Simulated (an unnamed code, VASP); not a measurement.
# Cross-check of SiO2 (Stishovite) between VASP and the unnamed code

One calculation is typed for both programs; each brings its own data sets. How far apart do they land? The cell is taken from a series of runs on this material, whose earlier steps may have relaxed, scaled, displaced or heated it; both programs get it as it stands.

Method: plane waves, with VASP 6.6.1 beside it; G0W0 gap at PBE0 form with 50 % exact exchange, in the unnamed code.

### Step 1. Set-up

Symmetry: P4_2/mnm, No. 136, tetragonal system. Conventional cell: a = 4.177 Å, b = 4.177 Å, c = 2.665 Å, α = 90.00°, β = 90.00°, γ = 90.00°. Si has 6 O at 1.76 to 1.81 Å nearest. Nearest to O lie 3 Si at 1.76 to 1.81 Å. Farther neighbours and most contacts between anions are not listed.

### Step 2. VASP: G0W0 gap, PBE0 form with 50 % exact exchange

Quasiparticle shifts depend on high empty states and on the cores, so they are the hardest test of two PAW sets.

Lines of VASP's logs that name or quote its potential files are left out.

The run reads the wave functions of an earlier VASP run, which isn't shown here.

INCAR

```
SYSTEM = SiO2
PREC = Accurate
ENCUT = 440
ISMEAR = 0
SIGMA = 0.01
LREAL = .FALSE.
LHFCALC = .TRUE.
AEXX = 0.25
GGA = PE
LASPH = .TRUE.
NBANDS = 216
PRECFOCK = Fast
ALGO = EVGW0
NELMGW = 1
ENCUTGW = 150
NOMEGA = 64
NBANDSGW = 24
LWAVE = .FALSE.
LCHARG = .FALSE.
```

POSCAR

```
SiO2
1.0
    4.1773000000      0.0000000000      0.0000000000
    0.0000000000      4.1773000000      0.0000000000
    0.0000000000      0.0000000000      2.6652000000
Si O
2 4
Direct
    0.0000000000      0.0000000000      0.0000000000
    0.5000000000      0.5000000000      0.5000000000
    0.3059000000      0.3059000000      0.0000000000
    0.1941000000      0.8059000000      0.5000000000
    0.6941000000      0.6941000000      0.0000000000
    0.8059000000      0.1941000000      0.5000000000
```

KPOINTS

```
Automatic mesh
0
Gamma
4 4 6
0 0 0
```

PAW data sets: Si_GW and O_GW (PBE family, release 64).

Command:

```bash
$ mpirun -np 8 vasp_std
```

Numbers of over 12 decimals in the logs are rounded to 6 here.

The log of the run:

```text
[banner, memory and clock lines left out]
running    8 mpi-ranks, on    1 nodes
 distrk:  each k-point on    8 cores,    1 groups
 distr:  one band on    1 cores,    8 groups

 POSCAR found type information on POSCAR SiO
 POSCAR found :  2 types and       6 ions
|                                                                             |
|           W    W    AA    RRRRR   N    N  II  N    N   GGGG   !!!           |
|           W    W   A  A   R    R  NN   N  II  NN   N  G    G  !!!           |
|           W    W  A    A  R    R  N N  N  II  N N  N  G       !!!           |
|           W WW W  AAAAAA  RRRRR   N  N N  II  N  N N  G  GGG   !            |
|           WW  WW  A    A  R   R   N   NN  II  N   NN  G    G                |
|           W    W  A    A  R    R  N    N  II  N    N   GGGG   !!!           |
|                                                                             |
|     For optimal performance we recommend to set                             |
|       NCORE = 2 up to number-of-cores-per-socket                            |
|     NCORE specifies how many cores store one orbital (NPAR=cpu/NCORE).      |
|     This setting can greatly improve the performance of VASP for DFT.       |
|     The default, NCORE=1 might be grossly inefficient on modern             |
|     multi-core architectures or massively parallel machines. Do your [...]  |
|     Unfortunately you need to use the default for GW and RPA                |
|     calculations (for HF NCORE is supported but not extensively tested      |
|     yet).                                                                   |
|                                                                             |

|                                                                             |
|           W    W    AA    RRRRR   N    N  II  N    N   GGGG   !!!           |
|           W    W   A  A   R    R  NN   N  II  NN   N  G    G  !!!           |
|           W    W  A    A  R    R  N N  N  II  N N  N  G       !!!           |
|           W WW W  AAAAAA  RRRRR   N  N N  II  N  N N  G  GGG   !            |
|           WW  WW  A    A  R   R   N   NN  II  N   NN  G    G                |
|           W    W  A    A  R    R  N    N  II  N    N   GGGG   !!!           |
|                                                                             |
|     The default for ENCUTGWSOFT is different in this version of VASP.       |
|     please manually set ENCUTGWSOFT =150 in the INCAR file.                 |
|                                                                             |

 LDA part: xc-table for (Slater+PW92), standard interpolation
 found WAVECAR, reading the header
 POSCAR, INCAR and KPOINTS ok, starting setup
 FFT: planning ... GRIDC
 FFT: planning ... GRID_SOFT
 FFT: planning ... GRID
 reading WAVECAR
 the WAVECAR file was read successfully
 initial charge from wavefunction

 The Fermi energy was updated, please check that it is located mid-gap
 values below the HOMO (VB) or above the LUMO (CB) will cause erroneous energies
 E-fermi :  10.4083

 calculate exact exchange contribution
 the WAVEDER file was read successfully
energies w=
    0.000    0.000    0.800    0.000    1.599    0.000    2.394    0.000
    3.183    0.000    3.967    0.000    4.741    0.000    5.508    0.000
    6.264    0.000    7.010    0.000    7.746    0.000    8.472    0.000
    9.188    0.000    9.894    0.000   10.591    0.000   11.281    0.000
   11.963    0.000   12.639    0.000   13.309    0.000   13.977    0.000
   14.641    0.000   15.305    0.000   15.969    0.000   16.634    0.000
   17.304    0.000   17.978    0.000   18.660    0.000   19.351    0.000
   20.054    0.000   20.769    0.000   21.501    0.000   22.252    0.000
   23.024    0.000   23.822    0.000   24.648    0.000   25.507    0.000
   26.403    0.000   27.342    0.000   28.329    0.000   29.372    0.000
   30.479    0.000   31.658    0.000   32.921    0.000   34.279    0.000
   35.750    0.000   37.351    0.000   39.104    0.000   41.035    0.000
   43.179    0.000   45.578    0.000   48.283    0.000   51.362    0.000
   54.904    0.000   59.025    0.000   63.885    0.000   69.703    0.000
   76.796    0.000   85.632    0.000   96.940    0.000  111.909    0.000
  132.635    0.000  163.180    0.000  212.578    0.000  305.819    0.000
 responsefunction array rank=     208
 LDA part: xc-table for (Slater+PW92), standard interpolation

 allocating   8 responsefunctions rank=   208
 shmem allocating  64 responsefunctions rank=   208
 response function shared by NCSHMEM nodes    1
 Doing            8  frequencies on each core in blocks of           64
NQ=   1    0.0000    0.0000    0.0000,
|.........|.........|.........|.........|.........|.........|.........|.........
 performed        863000 updates of chi_q(r,r)
 total number of BLAS operations        246.68 Gflops
NQ=   2    0.2500    0.0000    0.0000,
|.........|.........|.........|.........|.........|.........|.........|.........
 performed       2223000 updates of chi_q(r,r)
 total number of BLAS operations        656.43 Gflops
NQ=   3    0.5000    0.0000    0.0000,
|.........|.........|.........|.........|.........|.........|.........|.........
 performed       3252000 updates of chi_q(r,r)
 total number of BLAS operations        972.71 Gflops
NQ=   4    0.2500    0.2500    0.0000,
|.........|.........|.........|.........|.........|.........|.........|.........
 performed       4384000 updates of chi_q(r,r)
 total number of BLAS operations       1306.79 Gflops
NQ=   5    0.5000    0.2500    0.0000,
|.........|.........|.........|.........|.........|.........|.........|.........
 performed       5744000 updates of chi_q(r,r)
 total number of BLAS operations       1742.27 Gflops
NQ=   6    0.5000    0.5000    0.0000,
|.........|.........|.........|.........|.........|.........|.........|.........
 performed       6607000 updates of chi_q(r,r)
 total number of BLAS operations       2029.67 Gflops
NQ=   7    0.0000    0.0000    0.1667,
|.........|.........|.........|.........|.........|.........|.........|.........
 performed       7677000 updates of chi_q(r,r)
 total number of BLAS operations       2362.06 Gflops
NQ=   8    0.2500    0.0000    0.1667,
|.........|.........|.........|.........|.........|.........|.........|.........
 performed       9286000 updates of chi_q(r,r)
 total number of BLAS operations       2836.79 Gflops
NQ=   9    0.5000    0.0000    0.1667,
|.........|.........|.........|.........|.........|.........|.........|.........
 performed      10646000 updates of chi_q(r,r)
 total number of BLAS operations       3229.81 Gflops
NQ=  10    0.2500    0.2500    0.1667,
|.........|.........|.........|.........|.........|.........|.........|.........
 performed      12089000 updates of chi_q(r,r)
 total number of BLAS operations       3682.65 Gflops
NQ=  11    0.5000    0.2500    0.1667,
|.........|.........|.........|.........|.........|.........|.........|.........
 performed      13698000 updates of chi_q(r,r)
 total number of BLAS operations       4187.51 Gflops
NQ=  12    0.5000    0.5000    0.1667,
|.........|.........|.........|.........|.........|.........|.........|.........
 performed      14768000 updates of chi_q(r,r)
 total number of BLAS operations       4516.53 Gflops
NQ=  13    0.0000    0.0000    0.3333,
|.........|.........|.........|.........|.........|.........|.........|.........
 performed      15838000 updates of chi_q(r,r)
 total number of BLAS operations       4862.56 Gflops
NQ=  14    0.2500    0.0000    0.3333,
|.........|.........|.........|.........|.........|.........|.........|.........
 performed      17447000 updates of chi_q(r,r)
 total number of BLAS operations       5327.44 Gflops
NQ=  15    0.5000    0.0000    0.3333,
|.........|.........|.........|.........|.........|.........|.........|.........
 performed      18807000 updates of chi_q(r,r)
 total number of BLAS operations       5754.27 Gflops
NQ=  16    0.2500    0.2500    0.3333,
|.........|.........|.........|.........|.........|.........|.........|.........
 performed      20250000 updates of chi_q(r,r)
 total number of BLAS operations       6175.65 Gflops
NQ=  17    0.5000    0.2500    0.3333,
|.........|.........|.........|.........|.........|.........|.........|.........
 performed      21859000 updates of chi_q(r,r)
 total number of BLAS operations       6650.38 Gflops
NQ=  18    0.5000    0.5000    0.3333,
|.........|.........|.........|.........|.........|.........|.........|.........
 performed      22929000 updates of chi_q(r,r)
 total number of BLAS operations       6966.11 Gflops
NQ=  19    0.0000    0.0000    0.5000,
|.........|.........|.........|.........|.........|.........|.........|.........
 performed      23792000 updates of chi_q(r,r)
 total number of BLAS operations       7215.41 Gflops
NQ=  20    0.2500    0.0000    0.5000,
|.........|.........|.........|.........|.........|.........|.........|.........
 performed      25152000 updates of chi_q(r,r)
 total number of BLAS operations       7650.89 Gflops
NQ=  21    0.5000    0.0000    0.5000,
|.........|.........|.........|.........|.........|.........|.........|.........
 performed      26181000 updates of chi_q(r,r)
 total number of BLAS operations       7980.21 Gflops
NQ=  22    0.2500    0.2500    0.5000,
|.........|.........|.........|.........|.........|.........|.........|.........
 performed      27313000 updates of chi_q(r,r)
 total number of BLAS operations       8307.36 Gflops
NQ=  23    0.5000    0.2500    0.5000,
|.........|.........|.........|.........|.........|.........|.........|.........
 performed      28673000 updates of chi_q(r,r)
 total number of BLAS operations       8692.16 Gflops
NQ=  24    0.5000    0.5000    0.5000,
|.........|.........|.........|.........|.........|.........|.........|.........
 performed      29536000 updates of chi_q(r,r)
 total number of BLAS operations       8906.08 Gflops
 resolving degeneracies of screened two electron integrals

 calculate QP shifts <psi_nk| G(iteration)W_0 |psi_nk>: iteration 1
 entering main loop
```

Hardware: 8 MPI ranks of AMD EPYC 7R43 (Zen 3), shared host.

OUTCAR, selected parts (step 2):

```text
ion  position               nearest neighbor table
   1  0.000  0.000  0.000-   4 1.76   6 1.76   4 1.76   6 1.76   5 1.81   3 1.81
   2  0.500  0.500  0.500-   3 1.76   5 1.76   3 1.76   5 1.76   4 1.81   6 1.81
   3  0.306  0.306  0.000-   2 1.76   2 1.76   1 1.81
   4  0.194  0.806  0.500-   1 1.76   1 1.76   2 1.81
   5  0.694  0.694  0.000-   2 1.76   2 1.76   1 1.81
   6  0.806  0.194  0.500-   1 1.76   1 1.76   2 1.81

  LATTYP: Found a simple tetragonal cell.
 ALAT       =     4.1773000000
 C/A-ratio  =     0.6380197735

 Subroutine GETGRP returns: Found 16 space group operations
 (whereof  8 operations were pure point group operations)

The static configuration has the point symmetry D_2h.
 The point group associated with its full space group is D_4h.

 Found     24 irreducible k-points:

   k-points           NKPTS =     24   k-points in BZ     NKDIM =     96   number of bands    NBANDS=    216

   dimension x,y,z NGX =    30 NGY =   30 NGZ =   18
   dimension x,y,z NGXF=    60 NGYF=   60 NGZF=   36

   ENCUT  =  440.0 eV  32.34 Ry    5.69 a.u.   7.14  7.14  4.56*2*pi/ulx,y,z

   NELECT =      32.0000    total number of electrons

  energy-cutoff  :      440.00
  volume of cell :       46.51
      direct lattice vectors                 reciprocal lattice vectors
     4.177300000  0.000000000  0.000000000     0.239389079  0.000000000  0.000000000
     0.000000000  4.177300000  0.000000000     0.000000000  0.239389079  0.000000000
     0.000000000  0.000000000  2.665200000     0.000000000  0.000000000  0.375206363

 k-points in reciprocal lattice and weights: Automatic mesh
   0.00000000  0.00000000  0.00000000       0.010
   0.25000000  0.00000000  0.00000000       0.042
   0.50000000  0.00000000  0.00000000       0.021
   0.25000000  0.25000000  0.00000000       0.042
   0.50000000  0.25000000  0.00000000       0.042
   0.50000000  0.50000000  0.00000000       0.010
   0.00000000  0.00000000  0.16666667       0.021
   0.25000000  0.00000000  0.16666667       0.083
   0.50000000  0.00000000  0.16666667       0.042
[...]
0.50000000  0.25000000  0.50000000       0.042
   0.50000000  0.50000000  0.50000000       0.010

 E-fermi :  10.4083

 QP shifts <psi_nk| G(iteration)W_0 |psi_nk>: iteration 1
 for sc-GW calculations column KS-energies equals QP-energies in previous step
 and V_xc(KS)=  KS-energies - (<T + V_ion + V_H > + <T+V_H+V_ion>^1  + <V_x>^1)
 k-point   1 :       0.0000    0.0000    0.0000
  band No.  KS-energies  QP-energies   sigma(KS)   V_xc(KS)     V^pw_x(r,r')   Z            occupation Imag(sigma)
    ...
     13       3.7473       3.5418     -22.0515     -21.8085     -25.5976       0.8457       2.0000       0.0578
     14       5.3340       5.2643     -22.6772     -22.5945     -26.6088       0.8421       2.0000       0.0604
     15       5.3340       5.2643     -22.6772     -22.5945     -26.6088       0.8421       2.0000       0.0604
     16       6.1526       6.1228     -22.8762     -22.8406     -27.0826       0.8392       2.0000       0.0638
     17      14.6640      15.5620     -13.6259     -14.6608      -9.6645       0.8677       0.0000      -0.0530
     18      15.6789      16.2883      -9.9609     -10.6525      -5.8037       0.8813       0.0000      -0.0569
     19      17.5797      18.2667     -11.0794     -11.8647      -6.7845       0.8749       0.0000      -0.0598
     20      17.5797      18.2667     -11.0794     -11.8647      -6.7845       0.8749       0.0000      -0.0598
    ...

 k-point   2 :       0.2500    0.0000    0.0000
  band No.  KS-energies  QP-energies   sigma(KS)   V_xc(KS)     V^pw_x(r,r')   Z            occupation Imag(sigma)
    ...
     13       3.7833       3.5899     -22.1647     -21.9360     -25.7420       0.8456       2.0000       0.0580
     14       4.0489       3.8551     -21.8683     -21.6374     -25.8618       0.8392       2.0000       0.0641
     15       5.2097       5.1254     -22.5968     -22.4966     -26.5679       0.8412       2.0000       0.0612
     16       5.6779       5.5995     -22.5178     -22.4245     -26.6870       0.8396       2.0000       0.0637
     17      15.5818      16.5387     -13.7922     -14.8966      -9.8124       0.8664       0.0000      -0.0547
     18      16.2452      16.9081     -10.3275     -11.0822      -6.1318       0.8785       0.0000      -0.0578
     19      17.7701      18.4841     -11.2845     -12.1025      -6.9646       0.8729       0.0000      -0.0605
     20      17.7757      18.4306     -11.0019     -11.7499      -6.7675       0.8754       0.0000      -0.0589
    ...

 k-point   3 :       0.5000    0.0000    0.0000
  band No.  KS-energies  QP-energies   sigma(KS)   V_xc(KS)     V^pw_x(r,r')   Z            occupation Imag(sigma)
    ...
     13       3.5499       3.3413     -22.0987     -21.8517     -25.7121       0.8446       2.0000       0.0587
     14       3.5499       3.3413     -22.0987     -21.8517     -25.7121       0.8446       2.0000       0.0587
     15       5.0685       4.9525     -22.3433     -22.2051     -26.4360       0.8392       2.0000       0.0635
     16       5.0685       4.9525     -22.3433     -22.2051     -26.4360       0.8392       2.0000       0.0635
     17      16.8897      17.8157     -12.8640     -13.9347      -8.7040       0.8649       0.0000      -0.0589
     18      16.8897      17.8157     -12.8640     -13.9347      -8.7040       0.8649       0.0000      -0.0589
     19      18.1825      18.8752     -10.9760     -11.7692      -6.6419       0.8734       0.0000      -0.0610
     20      18.1825      18.8752     -10.9760     -11.7692      -6.6419       0.8734       0.0000      -0.0610
    ...

 k-point   4 :       0.2500    0.2500    0.0000
  band No.  KS-energies  QP-energies   sigma(KS)   V_xc(KS)     V^pw_x(r,r')   Z            occupation Imag(sigma)
    ...
     13       3.5627       3.3279     -21.6457     -21.3650     -25.7767       0.8365       2.0000       0.0684
     14       3.6761       3.4756     -22.1353     -21.8979     -25.7309       0.8448       2.0000       0.0583
     15       4.6716       4.5142     -22.1591     -21.9716     -26.2369       0.8391       2.0000       0.0636
     16       5.3290       5.2223     -22.3480     -22.2208     -26.4688       0.8388       2.0000       0.0634
     17      15.8634      16.7360     -12.4886     -13.4910      -8.3966       0.8705       0.0000      -0.0563
     18      16.7673      17.5864     -11.9278     -12.8693      -7.7384       0.8699       0.0000      -0.0589
     19      17.7578      18.4182     -10.9061     -11.6601      -6.6294       0.8759       0.0000      -0.0595
     20      18.5967      19.3668     -11.5129     -12.3988      -7.1739       0.8693       0.0000      -0.0621
    ...

[... 4 further parts left out ...]
```

### Correction: the share of exact exchange, and the frequency grid

The two programs did not start from the same functional. The comparison was meant to have 50 % exact exchange, as the headings say and as the unnamed code was given, but the INCAR of VASP's run of step 2 has AEXX = 0.25. That is a valid input, so VASP had no reason to object, and the first comparison says nothing about the programs. The ground state, the empty bands and the GW step all have to be run again with the right share.

The frequency grid is coarse too. The input set NOMEGA = 64 and nothing else about the grid, which reaches 306 eV with a spacing of 0.70 eV near 10 eV. Unless CSHIFT is set, fewer frequencies also mean a wider broadening of the response, and a wide broadening shifts the quasiparticle levels.

The cure is more frequencies, with the end of the grid's dense part (OMEGAMAX) set by hand. CSHIFT is fixed as well, or the broadening would change with every grid. After a fresh ground state and empty bands, the GW step runs with these changes:

```diff
-AEXX = 0.25
+AEXX = 0.5
-NOMEGA = 64
+NOMEGA = 384
+MAXMEM = 1400
+OMEGAMAX = 30
+CSHIFT = 0.2
```

MAXMEM only caps each rank's memory. Started by `mpirun -np 12 vasp_std`, it gives these band edges in OUTCAR:

```text
 k-point   1 :       0.0000    0.0000    0.0000
  band No.  KS-energies  QP-energies   sigma(KS)   V_xc(KS)     V^pw_x(r,r')   Z            occupation Imag(sigma)
    ...
     16       4.2985       5.6210     -23.1572     -24.6881     -27.1111       0.8639       2.0000       0.0172
     17      15.7917      15.9245     -13.1960     -13.3454      -9.3944       0.8887       0.0000      -0.0204
```

One finer run alone wouldn't show convergence, so it is part of a series:

| run | NOMEGA | OMEGAMAX (eV) | CSHIFT (eV) | spacing near 10 eV (eV) | gap (eV) |
| --- | --- | --- | --- | --- | --- |
| first run | 64 | default | default | 0.70 | 9.439 |
| with AEXX mended | 64 | default | default | 0.78 | 10.314 |
| test | 192 | 30 | 0.4 | 0.31 | 10.310 |
| test | 192 | 30 | 0.2 | 0.31 | 10.304 |
| rerun | 384 | 30 | 0.2 | 0.15 | 10.303 |

Doubling the grid from 192 to 384 points moves the gap by 1 meV. Halving the broadening from 0.4 to 0.2 eV moves it by 6 meV. So the frequency integration is now good to about 0.02 eV. The first run was on 8 MPI ranks of AMD EPYC 7R43 (Zen 3), shared host. The new runs used another build of VASP 6.6.1, on 12 MPI ranks of AMD EPYC (Zen 3) in a virtual machine, shared host.

The quasiparticle gap on this mesh is 10.30 eV, not 9.44 eV: the first set-up put it 0.86 eV (8 %) too low. Convergence in the bands, the response cutoff and the k mesh is a separate matter, which this test doesn't settle.

(Continued in part 2 of 2.)

[Lines on the potential files, build, host, timing and source positions are cut from VASP's logs without a mark.]

[Logs are printed without paths, hosts, clocks, repeated set-up lines and the standing remarks that a program may print on its own settings, such as how far it seeks lower states.]

[Hosts, paths, dates, database ids (printed as entryN), source tags and the programs' standing remarks are cut or masked in the printed files.]
